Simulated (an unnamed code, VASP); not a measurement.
# TiSeS: VASP beside the unnamed code, part 2 of 2

Wanted: the spread between two codes on one cell, functional and k mesh. The cell is taken from a series of runs on this material, whose earlier steps may have relaxed, scaled, displaced or heated it; both programs get it as it stands.

VASP 6.6.1 and the unnamed code.

So far: The starting structure; VASP: zone-centre phonons, PBEsol, pair 1.

### Step 3. The unnamed code: zone-centre phonons, PBEsol, pair 1

Level of this step: the unnamed code beside VASP: Kohn-Sham DFT, plane waves, PBEsol (unnamed code).

The unnamed code runs on its PAW soft_1 files.

The same cell, functional, mesh and smearing now go to the unnamed code, which takes its cutoff from its data sets.

Input file input.yaml:

```yaml
crystal:
  lattice:
    - [3.5122437427, 0.0, 0.0]
    - [-1.7561218714, 2.9530993257, 0.0]
    - [0.0, 0.0, 30.0]
  atoms:
    - { symbol: Ti, position: [-0.0009918255, -0.001983651, 0.3353912282] }
    - { symbol: S, position: [0.3357555287, 0.6715110574, 0.379332874] }
    - { symbol: Se, position: [0.6652362968, 0.3304725937, 0.2819425645] }
  periodic: [true, true, false]
kpoints:
  mp_grid: { grid: [15, 15, 1] }
hamiltonian:
  xc: pbesol
  pseudopotentials: { kind: paw, paw: { folder: soft_1 }, xc_functional: pbe }
scf:
  occupations: { method: methfessel_paxton, width: 0.2 }
output:
  eigenvalues: true
phonons:
  method: dfpt
```

Run with:

```console
> dft run input.yaml --threads 8 --pin off --max-ram 16384MiB --backend cpu --events-out ev --progress --plain --runs-dir out
```

Numbers of over 12 decimals in the logs are rounded to 6 here.

Log:

```text
zone centre: on kpoints.mp_grid the ground state, and the responses unless they are solved on pairs of k-points, stand on 64 of the mesh's 225 k-points, reduced under 2 symmetry operations, with k and −k counted as one. Each operation leaves every solved displacement unchanged or reverses it
Engine: dft, x86_64-unknown-linux-gnu
Pseudopotentials: kind: paw
Pseudopotential: Ti, paw, valence charge 12, recommended cutoff 420 eV (normal), soft_1/Ti.paw
Pseudopotential: S, paw, valence charge 6, recommended cutoff 420 eV (normal), soft_1/S.paw
Pseudopotential: Se, paw, valence charge 16, recommended cutoff 420 eV (normal), soft_1/Se.paw
Functional definition: PBEsol
  exchange = pbesol_x
  correlation = pbesol_c
Crystal: 3 atoms, lattice volume = 311.160 Å³
Basis set: ecut = 420 eV, 6065 PW (Γ), exchange–correlation on 48×48×432 points (8 copies of the dense FFT grid, shifted against one another)
Bands: 21, of which v1, the nominal top of the filled ones, is band 17 counted from 1 (16 counted from 0)
Symmetry: 2 space group operations
k-points: 64 of 225 (time reversal used)
Non-local potential: Ti, projectors of the file, l = 0: 3, l = 1: 2, l = 2: 3, l = 3: 1
Non-local potential: S, projectors of the file, l = 0: 2, l = 1: 2, l = 2: 1
Non-local potential: Se, projectors of the file, l = 0: 2, l = 1: 2, l = 2: 3, l = 3: 1
PAW form: soft (Blöchl's): semilocal exchange-correlation on the pseudo side does not see the compensation charge
PAW frozen core: Ti, regenerated for the run's functional, and the local potential with it (the file was generated under x = pbe(κ = 0.804, μ = 0.219515), c = pbe(β = 0.066725))
PAW frozen core: S, regenerated for the run's functional, and the local potential with it (the file was generated under x = pbe(κ = 0.804, μ = 0.219515), c = pbe(β = 0.066725))
PAW frozen core: Se, regenerated for the run's functional, and the local potential with it (the file was generated under x = pbe(κ = 0.804, μ = 0.219515), c = pbe(β = 0.066725))
PAW one-centre angular grid: Ti, 590 points (default); XC on 64 Gauss nodes
PAW one-centre angular grid: S, 110 points (default); XC on 64 Gauss nodes
PAW one-centre angular grid: Se, 590 points (default); XC on 64 Gauss nodes
Initial density: superposition of atomic densities (neutral atoms: chi_scale 0, normalization atom)
Initial wavefunctions: pseudopotential atomic-orbital guess
Functional: x = pbesol(κ = 0.804, μ = 0.123457), c = pbesol(β = 0.046)
SCF iter   1: F=—  HF=-8787.424002 eV  |F-HF|=—  |Δ(HF+E_count)|=         —  Δρ=2.68e-2  dr2=2.81e0  ethr=3.10e-3  ⟨swp⟩=14.3  Hψ=10826  notcnv=0
preconditioner: auto → LDOS  [insulator: Δε(μ)=0.152 eV  Ē_g=7.582 eV  σ=0.200 eV  W_gap=0.59  n_scr=18 (ndim 8)  ℏωp=8.4 eV  f_vac=0.768  D(μ)=0.22/eV (n_scr^D=2)  ε∞_Penn≈2.2  β→1.0]
SCF iter   2: F=—  HF=-8789.802553 eV  |F-HF|=—  |Δ(HF+E_count)|=    2.38e0  S|Δr|=    0.00e0  Δρ=8.40e-2  dr2=3.26e1  ethr=3.10e-3  ⟨swp⟩=5.0  Hψ=4249  notcnv=0  recentre
SCF iter   3: F=—  HF=-8786.853544 eV  |F-HF|=—  |Δ(HF+E_count)|=    2.95e0  S|Δr|=    0.00e0  Δρ=1.51e-2  dr2=9.34e-1  ethr=3.10e-3  ⟨swp⟩=4.6  Hψ=4332  notcnv=0
SCF iter   4: F=—  HF=-8786.705612 eV  |F-HF|=—  |Δ(HF+E_count)|=   1.48e-1  S|Δr|=    0.00e0  Δρ=4.72e-3  dr2=9.45e-2  ethr=2.75e-3  ⟨swp⟩=2.8  Hψ=2378  notcnv=0
SCF iter   5: F=—  HF=-8786.687017 eV  |F-HF|=—  |Δ(HF+E_count)|=   1.86e-2  S|Δr|=    0.00e0  Δρ=9.58e-4  dr2=7.34e-3  ethr=2.78e-4  ⟨swp⟩=2.6  Hψ=2114  notcnv=0
SCF iter   6: F=—  HF=-8786.685731 eV  |F-HF|=—  |Δ(HF+E_count)|=   1.29e-3  S|Δr|=    0.00e0  Δρ=4.23e-4  dr2=1.68e-3  ethr=2.16e-5  ⟨swp⟩=3.1  Hψ=2379  notcnv=0
SCF iter   7: F=—  HF=-8786.685596 eV  |F-HF|=—  |Δ(HF+E_count)|=   1.35e-4  S|Δr|=    0.00e0  Δρ=9.09e-5  dr2=5.86e-5  ethr=4.95e-6  ⟨swp⟩=2.8  Hψ=1936  notcnv=0
SCF iter   8: F=—  HF=-8786.685596 eV  |F-HF|=—  |Δ(HF+E_count)|=   6.14e-8  S|Δr|=    0.00e0  Δρ=3.73e-5  dr2=4.63e-6  ethr=1.72e-7  ⟨swp⟩=3.1  Hψ=2553  notcnv=0
SCF iter   9: F=—  HF=-8786.685604 eV  |F-HF|=—  |Δ(HF+E_count)|=   7.58e-6  S|Δr|=    0.00e0  Δρ=1.22e-5  dr2=7.12e-7  ethr=1.36e-8  ⟨swp⟩=3.3  Hψ=2765  notcnv=0
SCF iter  10: F=—  HF=-8786.685663 eV  |F-HF|=—  |Δ(HF+E_count)|=   5.90e-5  S|Δr|=    0.00e0  Δρ=1.72e-6  dr2=2.65e-8  ethr=2.09e-9  ⟨swp⟩=3.5  Hψ=2882  notcnv=0
SCF iter  11: F=—  HF=-8786.685663 eV  |F-HF|=—  |Δ(HF+E_count)|=   6.56e-8  S|Δr|=    0.00e0  Δρ=4.56e-7  dr2=5.21e-10  ethr=7.80e-11  ⟨swp⟩=3.3  Hψ=2475  notcnv=0
SCF iter  12: F=—  HF=-8786.685663 eV  |F-HF|=—  |Δ(HF+E_count)|=   7.99e-9  S|Δr|=    0.00e0  Δρ=1.46e-7  dr2=6.08e-11  ethr=1.53e-12  ⟨swp⟩=3.8  Hψ=3196  notcnv=0
SCF iter  13: F=-8786.685663 eV  HF=-8786.685663 eV  |F-HF|=7.82e-11  |Δ(HF+E_count)|=   2.58e-9  S|Δr|=    0.00e0  Δρ=3.10e-8  dr2=6.88e-12  ethr=1.00e-12  ⟨swp⟩=14.1  Hψ=9834  notcnv=0
SCF 1 converged in 13 iterations: F = -8786.685663 eV  dr2 = 6.88e-12
  greatest PAW one-centre occupation: 1.000 electrons in one spin orbital (limit 2), on the Se atom at site 2 (counted from 0), in its partial waves of l = 2
DFPT response loops at Γ: preconditioner auto → none (partly filled bands, converged f_vac=0.777); β = 0.50; Broyden in place of MSR1
SCF converged after 13 iterations
Stability not checked: this state was not tested for a lower state beside it, because cold or Methfessel-Paxton smearing, or corrected tetrahedra, fill the levels in a way that the test cannot read (fill_not_monotonic; see scf.lower_state_search)
Free energy (F): -8786.685663 eV
Harris-Foulkes:  -8786.685663 eV  (|F-HF|=7.82e-11)
Internal energy: -8786.687847 eV  (E = F + TS)
E sigma→0 (E₀):  -8786.686209 eV
Entropy (-TS):   0.002185 eV (0.728 meV/atom)
Fermi energy:    -5.461737 eV
--- Per-component energies (eV) ---
  E_band       = -1059.915432
  E_kinetic    = 495.397660
  E_local      = -65283.676133  (includes V_loc(G=0)·N_el)
  E_nonlocal   = -257.409789
  E_hartree    = 32337.130388
  E_xc         = -287.932273
  E_vxc        = -317.960563  (∫ρ·V_xc dr)
  E_paw        = -3694.692586  (= ΣΔE_a)
  E_vpaw       = -370.527202  (= ΣTr[D̂ρ^β])
  E_aug_tail   = -0.000438  (compensation charges beyond the density's cutoff)
  E_ewald      = 27903.285538
  E_core_change = 1.209786  (= ΣΔE_core)
  E_smearing   = 0.002185  (= −TS)
  E_closure    = 0.000000  (closes the sum)
  Σ components = -8786.685663   (vs F -8786.685663, Δ=0.00e0)
--- Band table (eV; the first three rows and the last of 64) ---
  k-point 0: bands = [... 13 lower, -8.1828, -7.0078, -5.2108, -5.1539, -5.0781, -4.9655, -4.4482, -1.8543]
  k-point 1: bands = [... 13 lower, -8.3434, -6.8534, -5.6553, -5.6416, -4.8370, -4.7408, -4.2853, -2.0393]
  k-point 2: bands = [... 13 lower, -8.3106, -6.7150, -6.4458, -6.0657, -4.8798, -4.3776, -4.0822, -2.4732]
  k-point 63: bands = [... 13 lower, -8.6006, -8.4717, -7.8183, -7.1785, -4.6574, -4.0787, -3.9667, -2.7289]
--- Phonons (Γ-DFPT): 9 representative perturbations + reference, on 64 of 225 k-points (Σ response iterations 41) ---
  k mesh reduced under 2 symmetry operations, with k and −k counted as one. Each operation leaves every solved displacement unchanged or reverses it
  ASR residual: 6.504e-5 → 0.000e0 eV/Å²; symmetrization residual: 1.770e-5 eV/Å²
  ASR residual per site (eV/Å²): 6.50e-5 1.22e-5 1.72e-5
  Γ frequencies (cm⁻¹): 0.00 0.00 0.00 128.80 131.52 229.91 233.96 242.70 357.79
  non-analytic LO–TO correction: not included (Born effective charges unavailable; polar crystals: no LO–TO splitting at Γ)
```

Elapsed: 54 s, on 8 threads of Intel Xeon Platinum 8581C at 2.10GHz (Emerald Rapids), shared host; peak memory 2 GiB.

### Step 4. Differences

Known differences besides the potentials themselves: the unnamed code cuts the interaction across the vacuum, VASP repeats the sheet with a dipole correction (LDIPOL); the data sets hold 34 valence electrons in the unnamed code (on its PAW soft_1 files) and 24 in VASP; the cutoff is 420 eV in the unnamed code and 500 eV in VASP; the unnamed code makes its cores anew for this functional, VASP keeps those of its PBE data sets. Total energies have different zeros and are not compared.

Both answers:

```tsv
quantity	unnamed code	VASP	difference
frequency 1 of the sorted lists (cm⁻¹)	0.0	-170.8	+170.8
```

That frequency is where the two lists differ most. Here are all the zone-centre modes by rising frequency (cm⁻¹; imaginary ones negative). Three are rigid translations and should lie at zero:

```tsv
program	modes
unnamed code	0.0, 0.0, 0.0, 128.8, 131.5, 229.9, 234.0, 242.7, 357.8
VASP	-170.8, -0.3, -0.1, 130.1, 134.4, 230.3, 235.6, 248.5, 457.5
```

Not compared: the zone-centre modes one by one (VASP has an acoustic mode far from zero). Where the cell holds vacuum, a pressure given here is an average over it and none of the material.

### Step 5. VASP: zone-centre phonons, PBEsol, pair 2

Second derivatives magnify differences that forces hide, and they need a tight electronic threshold.

Input file INCAR:

```
SYSTEM = TiSeS
PREC = Accurate
ENCUT = 500
EDIFF = 1E-08
NELM = 120
ISMEAR = 1
SIGMA = 0.2
LREAL = .FALSE.
ALGO = Normal
GGA = PS
NBANDS = 18
LASPH = .TRUE.
LORBIT = 11
LWAVE = .FALSE.
LCHARG = .FALSE.
ISIF = 2
LDIPOL = .TRUE.
IDIPOL = 3
DIPOL = 0.5 0.5 0.332
LVHAR = .TRUE.
IBRION = 8
GGA_COMPAT = .FALSE.
NELMDL = -8
KPAR = 2
```

Input file POSCAR:

```
TiSeS
1.0
    3.4099453813      0.0000000000      0.0000000000
   -1.7049726907      3.0416923054      0.0000000000
    0.0000000000      0.0000000000     30.0000000000
Ti S Se
1 1 1
Direct
    0.0006088456      0.0012176911      0.3353879605
    0.3311471213      0.6622942426      0.3793322727
    0.6682440331      0.3364880661      0.2819464334
```

Input file KPOINTS:

```
Automatic mesh
0
Gamma
15 15 1
0 0 0
```

Potentials, in the order of the species: Ti_sv, S and Se (PBE family, release 64).

Run with:

```console
> mpirun -np 2 vasp_std
```

Log:

```text
[banner, memory and clock lines left out]
running    2 mpi-ranks, on    1 nodes
[...]
[... a notice as in an earlier step ...]

 LDA part: xc-table for (Slater+PW92), standard interpolation
 POSCAR, INCAR and KPOINTS ok, starting setup
[...]
entering main loop
       N       E                     dE             d eps       ncg     rms          rms(c)
DAV:   1     0.171010057554E+03    0.17101E+03   -0.10452E+04  2816   0.969E+02
DAV:   2     0.283527066206E+01   -0.16817E+03   -0.16412E+03  3026   0.238E+02
DAV:   3    -0.224580660028E+02   -0.25293E+02   -0.25179E+02  4024   0.861E+01
DAV:   4    -0.235677030436E+02   -0.11096E+01   -0.11073E+01  3198   0.178E+01
[...]
DAV:  32    -0.202305484021E+02   -0.38630E-07    0.99160E-12  1780   0.151E-04    0.372E-05
DAV:  33    -0.202305484158E+02   -0.13755E-07    0.38971E-10  1432   0.610E-05    0.142E-05
DAV:  34    -0.202305484218E+02   -0.59340E-08    0.42521E-10  1612   0.445E-05
   1 F= -.20230548E+02 E0= -.20231385E+02  d E =0.251049E-02
[...]
RMM:  15    -0.754398359707E-01    0.17451E-07    0.44366E-09  6282   0.704E-05    0.541E-06
RMM:  16    -0.754398741720E-01   -0.38201E-07   -0.48350E-08  5996   0.486E-05    0.343E-06
RMM:  17    -0.754398699986E-01    0.41734E-08    0.32200E-08  6243   0.320E-05    0.106E-06
 first order change of Fermi-energy  -0.67815E-01
 force on displaced ion       3 direction 2 :   0.000  -2.966   0.292
 Linear response progress:
  Degree of freedom:   9/  9
       N       E                     dE             d eps       ncg     rms          rms(c)
RMM:   1    -0.149876268076E+00   -0.14988E+00   -0.13501E-01  4827   0.257E+00
RMM:   2    -0.119976262203E+00    0.29900E-01   -0.14934E-02  4629   0.640E-01    0.221E-01
RMM:   3    -0.117367055796E+00    0.26092E-02   -0.12401E-02  4643   0.438E-01    0.179E-01
RMM:   4    -0.116006870981E+00    0.13602E-02   -0.16456E-03  4347   0.287E-01    0.101E-01
[...]
RMM:  21    -0.116505106916E+00    0.18217E-06   -0.13637E-07  5727   0.546E-05    0.653E-06
RMM:  22    -0.116505093820E+00    0.13096E-07   -0.94002E-08  6037   0.349E-05    0.420E-06
RMM:  23    -0.116505101468E+00   -0.76479E-08   -0.40195E-08  5994   0.241E-05    0.157E-06
 first order change of Fermi-energy  -0.46382E+00
 force on displaced ion       3 direction 3 :  -0.000   0.321  -4.105
 Linear response finished
```

Parts of OUTCAR (step 5):

```text
  Total       -0.2345154     -1.2349756      0.0460990      0.0000000     -0.0032398      0.0000000
  in kB       -1.2075301     -6.3589442      0.2373659      0.0000000     -0.0166817      0.0000000
  external PRESSURE =      -2.4430361 kB  Pullay stress =       0.0000000 kB

 POSITION                                       TOTAL-FORCE (eV/Angst)
 -----------------------------------------------------------------------------------
      0.00000      0.00370     10.06164         0.000000     -0.000831      0.005777
     -0.00000      2.01450     11.37997         0.000000     -0.000707      0.019492
      1.70497      1.02349      8.45839        -0.000000      0.001538     -0.025269
 -----------------------------------------------------------------------------------
    total drift:                               -0.000000     -0.000122      0.000285

[... 1 part as in an earlier step ...]

[... 1 further part left out ...]
```

### Step 6. The unnamed code: zone-centre phonons, PBEsol, pair 2

The same cell, functional, mesh and smearing now go to the unnamed code, which takes its cutoff from its data sets.

The cell is taken from a series of runs on this material, whose earlier steps may have relaxed, scaled, displaced or heated it; both programs get it as it stands.

input.yaml, the sections that differ from step 3:

```yaml
crystal:
  lattice:
    - [3.4099453813, 0.0, 0.0]
    - [-1.7049726907, 3.0416923054, 0.0]
    - [0.0, 0.0, 30.0]
  atoms:
    - { symbol: Ti, position: [0.0006088456, 0.0012176911, 0.3353879605] }
    - { symbol: S, position: [0.3311471213, 0.6622942426, 0.3793322727] }
    - { symbol: Se, position: [0.6682440331, 0.3364880661, 0.2819464334] }
  periodic: [true, true, false]
# kpoints, hamiltonian, scf, output, phonons: as in step 3
```

Run with:

```console
> dft run input.yaml --threads 8 --pin off --max-ram 16384MiB --backend cpu --events-out ev --progress --plain --runs-dir out
```

Log:

```text
[...]
Crystal: 3 atoms, lattice volume = 311.160 Å³
Basis set: ecut = 420 eV, 6039 PW (Γ), exchange–correlation on 48×48×432 points (8 copies of the dense FFT grid, shifted against one another)
Bands: 21, of which v1, the nominal top of the filled ones, is band 17 counted from 1 (16 counted from 0)
Symmetry: 2 space group operations
k-points: 64 of 225 (time reversal used)
[...]
k-point 2: bands = [... 13 lower, -8.1218, -6.8288, -6.5709, -5.8159, -4.9796, -4.2732, -4.0611, -2.5571]
  k-point 63: bands = [... 13 lower, -8.6034, -8.4000, -7.8407, -7.2080, -4.7040, -4.1341, -3.7714, -2.8102]
[...]
ASR residual: 6.329e-5 → 0.000e0 eV/Å²; symmetrization residual: 2.026e-5 eV/Å²
  ASR residual per site (eV/Å²): 6.33e-5 2.99e-5 1.62e-5
  Γ frequencies (cm⁻¹): 0.00 0.00 0.00 127.55 133.23 230.02 234.08 243.03 357.86
[...]
[key lines of the parts left out:]
SCF converged after 13 iterations
Free energy (F): -8786.685694 eV
Fermi energy:    -5.463009 eV
```

Run time: 52 s. Hardware: 8 threads of Intel Xeon Platinum 8581C at 2.10GHz (Emerald Rapids), shared host; peak memory 2 GiB.

### Step 7. Differences

What differs besides the data sets and the points named for the pairs above, as far as they apply: the data sets hold 34 valence electrons in the unnamed code (on its PAW soft_1 files) and 24 in VASP. Total energies have different zeros and are not compared.

Compared:

```tsv
quantity	unnamed code	VASP	difference
frequency 1 of the sorted lists (cm⁻¹)	0.0	-170.7	+170.7
```

That frequency is where the two lists differ most. Here are all the zone-centre modes by rising frequency (cm⁻¹; imaginary ones negative). Three are rigid translations and should lie at zero:

```tsv
program	modes
unnamed code	0.0, 0.0, 0.0, 127.5, 133.2, 230.0, 234.1, 243.0, 357.9
VASP	-170.7, -0.1, -0.1, 128.4, 134.5, 230.6, 234.7, 249.2, 457.6
```

Not compared: the zone-centre modes one by one (VASP has an acoustic mode far from zero). Where the cell holds vacuum, a pressure given here is an average over it and none of the material.

### Step 8. Summary of results

| Item | Value |
| --- | --- |
| difference in frequency 1 of the sorted lists (zone-centre phonons, PBEsol, pair 1) | 171 cm⁻¹ |
| difference in frequency 1 of the sorted lists (zone-centre phonons, PBEsol, pair 2) | 171 cm⁻¹ |

In words: The difference in frequency 1 of the sorted lists is 171 cm⁻¹ (zone-centre phonons, PBEsol, pair 1). The data sets hold unlike numbers of valence electrons (34 in the unnamed code and 24 in VASP), so part of the differences may come from the potentials. What causes the difference of the zone-centre phonons, PBEsol, pair 1 pair stays open here. What causes the difference of the zone-centre phonons, PBEsol, pair 2 pair stays open here. How closely two codes agree says nothing of how well the functional describes the real material.

### Rerun: the dipole correction in a response run

The input of VASP's phonon run in step 5 combines linear response (IBRION = 8) with the dipole correction (LDIPOL). VASP doesn't warn of that, but in this version the combination can spoil the modes that move atoms along the normal. The modes show it: a free slab can be moved in any direction at no cost, so three of them must be zero, yet only two lie within 10 cm⁻¹ of zero.

The rerun leaves the dipole correction out. Changes to INCAR:

```diff
-LDIPOL = .TRUE.
-IDIPOL = 3
-DIPOL = 0.5 0.5 0.332
-LVHAR = .TRUE.
-KPAR = 2
+KPAR = 16
```

KPAR shares the k points among the ranks. The runs side by side:

| run | LDIPOL |
| --- | --- |
| first run | on |
| rerun | off |
| finite displacements | on |

The modes in cm⁻¹, with imaginary ones negative and each column sorted, so that a row need not be the same vibration throughout:

| no. | first run | rerun | finite displacements | unnamed code, unchanged |
| --- | --- | --- | --- | --- |
| 1 | -170.7 | -0.1 | -0.1 | 0.0 |
| 2 | -0.1 | -0.1 | -0.1 | 0.0 |
| 3 | -0.1 | 0.0 | 0.0 | 0.0 |
| 4 | 128.4 | 128.3 | 128.4 | 127.5 |
| 5 | 134.5 | 134.0 | 133.8 | 133.2 |
| 6 | 230.6 | 230.6 | 230.5 | 230.0 |
| 7 | 234.7 | 234.7 | 234.5 | 234.1 |
| 8 | 249.2 | 243.4 | 243.3 | 243.0 |
| 9 | 457.6 | 358.1 | 358.4 | 357.9 |

Finite displacements (IBRION = 6) are an independent check, and do work with the dipole correction. Row by row, the rerun and that check differ by at most 0.3 cm⁻¹. The first run was on 2 MPI ranks of Intel Xeon 6975P-C (Granite Rapids), shared host. The new runs used another build of VASP 6.6.1, on 16 MPI ranks of AMD EPYC (Zen 3) in a virtual machine, shared host.

Other runs of this study shared this setting, and were rerun too (modes are numbered from the lowest):

| run | quantity | first | rerun |
| --- | --- | --- | --- |
| PBEsol phonon run, first cell vector 3.512 Å | mode 1 (cm⁻¹) | -170.8 | -0.3 |
|  | mode 9 (cm⁻¹) | 457.5 | 358.0 |

Row by row, the first run and the rerun differ most at no. 1 (-170.7 against -0.1 cm⁻¹), no. 8 (249.2 against 243.4 cm⁻¹) and no. 9 (457.6 against 358.1 cm⁻¹). Row by row, the rerun and the unnamed code differ by at most 0.8 cm⁻¹. The new values replace the first ones. The other numbers above are still those of the first settings.

[Lines on the potential files, build, host, timing and source positions are cut from VASP's logs without a mark.]

[Logs are printed without paths, hosts, clocks, repeated set-up lines and the standing remarks that a program may print on its own settings, such as how far it seeks lower states.]

[Hosts, paths, dates, database ids (printed as entryN), source tags and the programs' standing remarks are cut or masked in the printed files.]

[VASP runs that did not converge can be left out without a line of their own.]
